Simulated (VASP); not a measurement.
Set up this calculation in VASP 6.6.1, as the native input.

```yaml
Task: relaxation of cell and atoms
Functional: LDA
Potentials_or_basis: VASP PAW LDA potentials, release 64 (Fe, Br, I)
Cutoff: 600 eV
k_mesh: 12 × 12 × 1
Occupations: fermi-dirac, width 0.02 eV
Spin: no spin polarisation
Dipole_correction: yes
Further_INCAR_settings: ALGO = Normal; EDIFF = 1e-07; IBRION = 2; EDIFFG = -0.005; NSW = 80; ISIF = 3
```

The structure of FeIBr lies in POSCAR:

```
FeIBr
1.0
    3.6433715759      0.0000000000      0.0000000000
   -1.8216857879      3.1552523401      0.0000000000
    0.0000000000      0.0000000000     30.5051164816
Fe Br I
1 1 1
Direct
    0.3333333333      0.6666666667      0.2899643995
    0.6666666667      0.3333333333      0.3487852311
    0.6666666667      0.3333333333      0.2463477929
```

These files were run (other wordings do the same):

INCAR

```
PREC = Accurate
ENCUT = 600
EDIFF = 1E-7
ISMEAR = -1
SIGMA = 0.02
LREAL = False
LASPH = True
NELM = 60
ALGO = Normal
ISIF = 3
LWAVE = False
LCHARG = False
LDIPOL = True
IDIPOL = 3
DIPOL = 0.5 0.5 0.295
GGA = CA
IBRION = 2
NSW = 80
EDIFFG = -0.005
```

KPOINTS

```
Automatic mesh
0
Gamma
  12 12 1
```

Potentials or basis: VASP PAW LDA potentials, release 64 (Fe, Br, I).

Run with:

```bash
$ cat potpaw_LDA.64/Fe/POTCAR potpaw_LDA.64/Br/POTCAR potpaw_LDA.64/I/POTCAR > POTCAR
$ mpirun -np 1 vasp_std > vasp.out
```

Results of the run:

The relaxed cell is a = 3.526 Å, b = 3.526 Å, c = 29.985 Å, α = 90.00°, β = 90.00°, γ = 120.00°, the space group after relaxing (to 0.1 Å) is P3m1 (No. 156) and the energy gained by relaxing is 38.7 meV/atom. The ionic steps are 8, the largest force after relaxing is 0.004 eV/Å and the band gap on the k mesh is 0.16 eV.

Caveat: semilocal functionals underestimate gaps, and a narrow one can read as zero; spin-orbit coupling is left out, which moves the levels of the heavy elements; the run has no spin polarisation.

It took 12 min on 1 thread of Intel(R) Xeon(R) 6975P-C (Granite Rapids), on a shared host, peak memory 0.56 GiB.

Follow-up:

A setting needs another look in the VASP run above. ISIF = 3 relaxes the whole cell, including the vector across the vacuum. That length has no physical value to relax to, so the relaxed volume means nothing, and if the vacuum shrinks the periodic images begin to interact. Only the in-plane vectors should relax.

The run was repeated with this line in the INCAR, and nothing else changed:

```
LATTICE_CONSTRAINTS = .TRUE. .TRUE. .FALSE.
```

|  | first run | second run |
| --- | --- | --- |
| length of the vector across the vacuum (Å) | 29.985 | 30.505 |
| relaxed length of the first cell vector (Å) | 3.526 | 3.525 |
| relaxed length of the second cell vector (Å) | 3.526 | 3.525 |
| gap on the k mesh (eV) | 0.16 | 0.16 |

The first run's third vector and volume are artefacts of the relaxation. The in-plane vectors agree to 0.002 Å, so those stand.

Both runs used VASP 6.6.1, the later one in a build with local bug fixes that don't change this comparison. The second took 11 min on one core of an Intel Xeon 6975P-C, on a shared host.
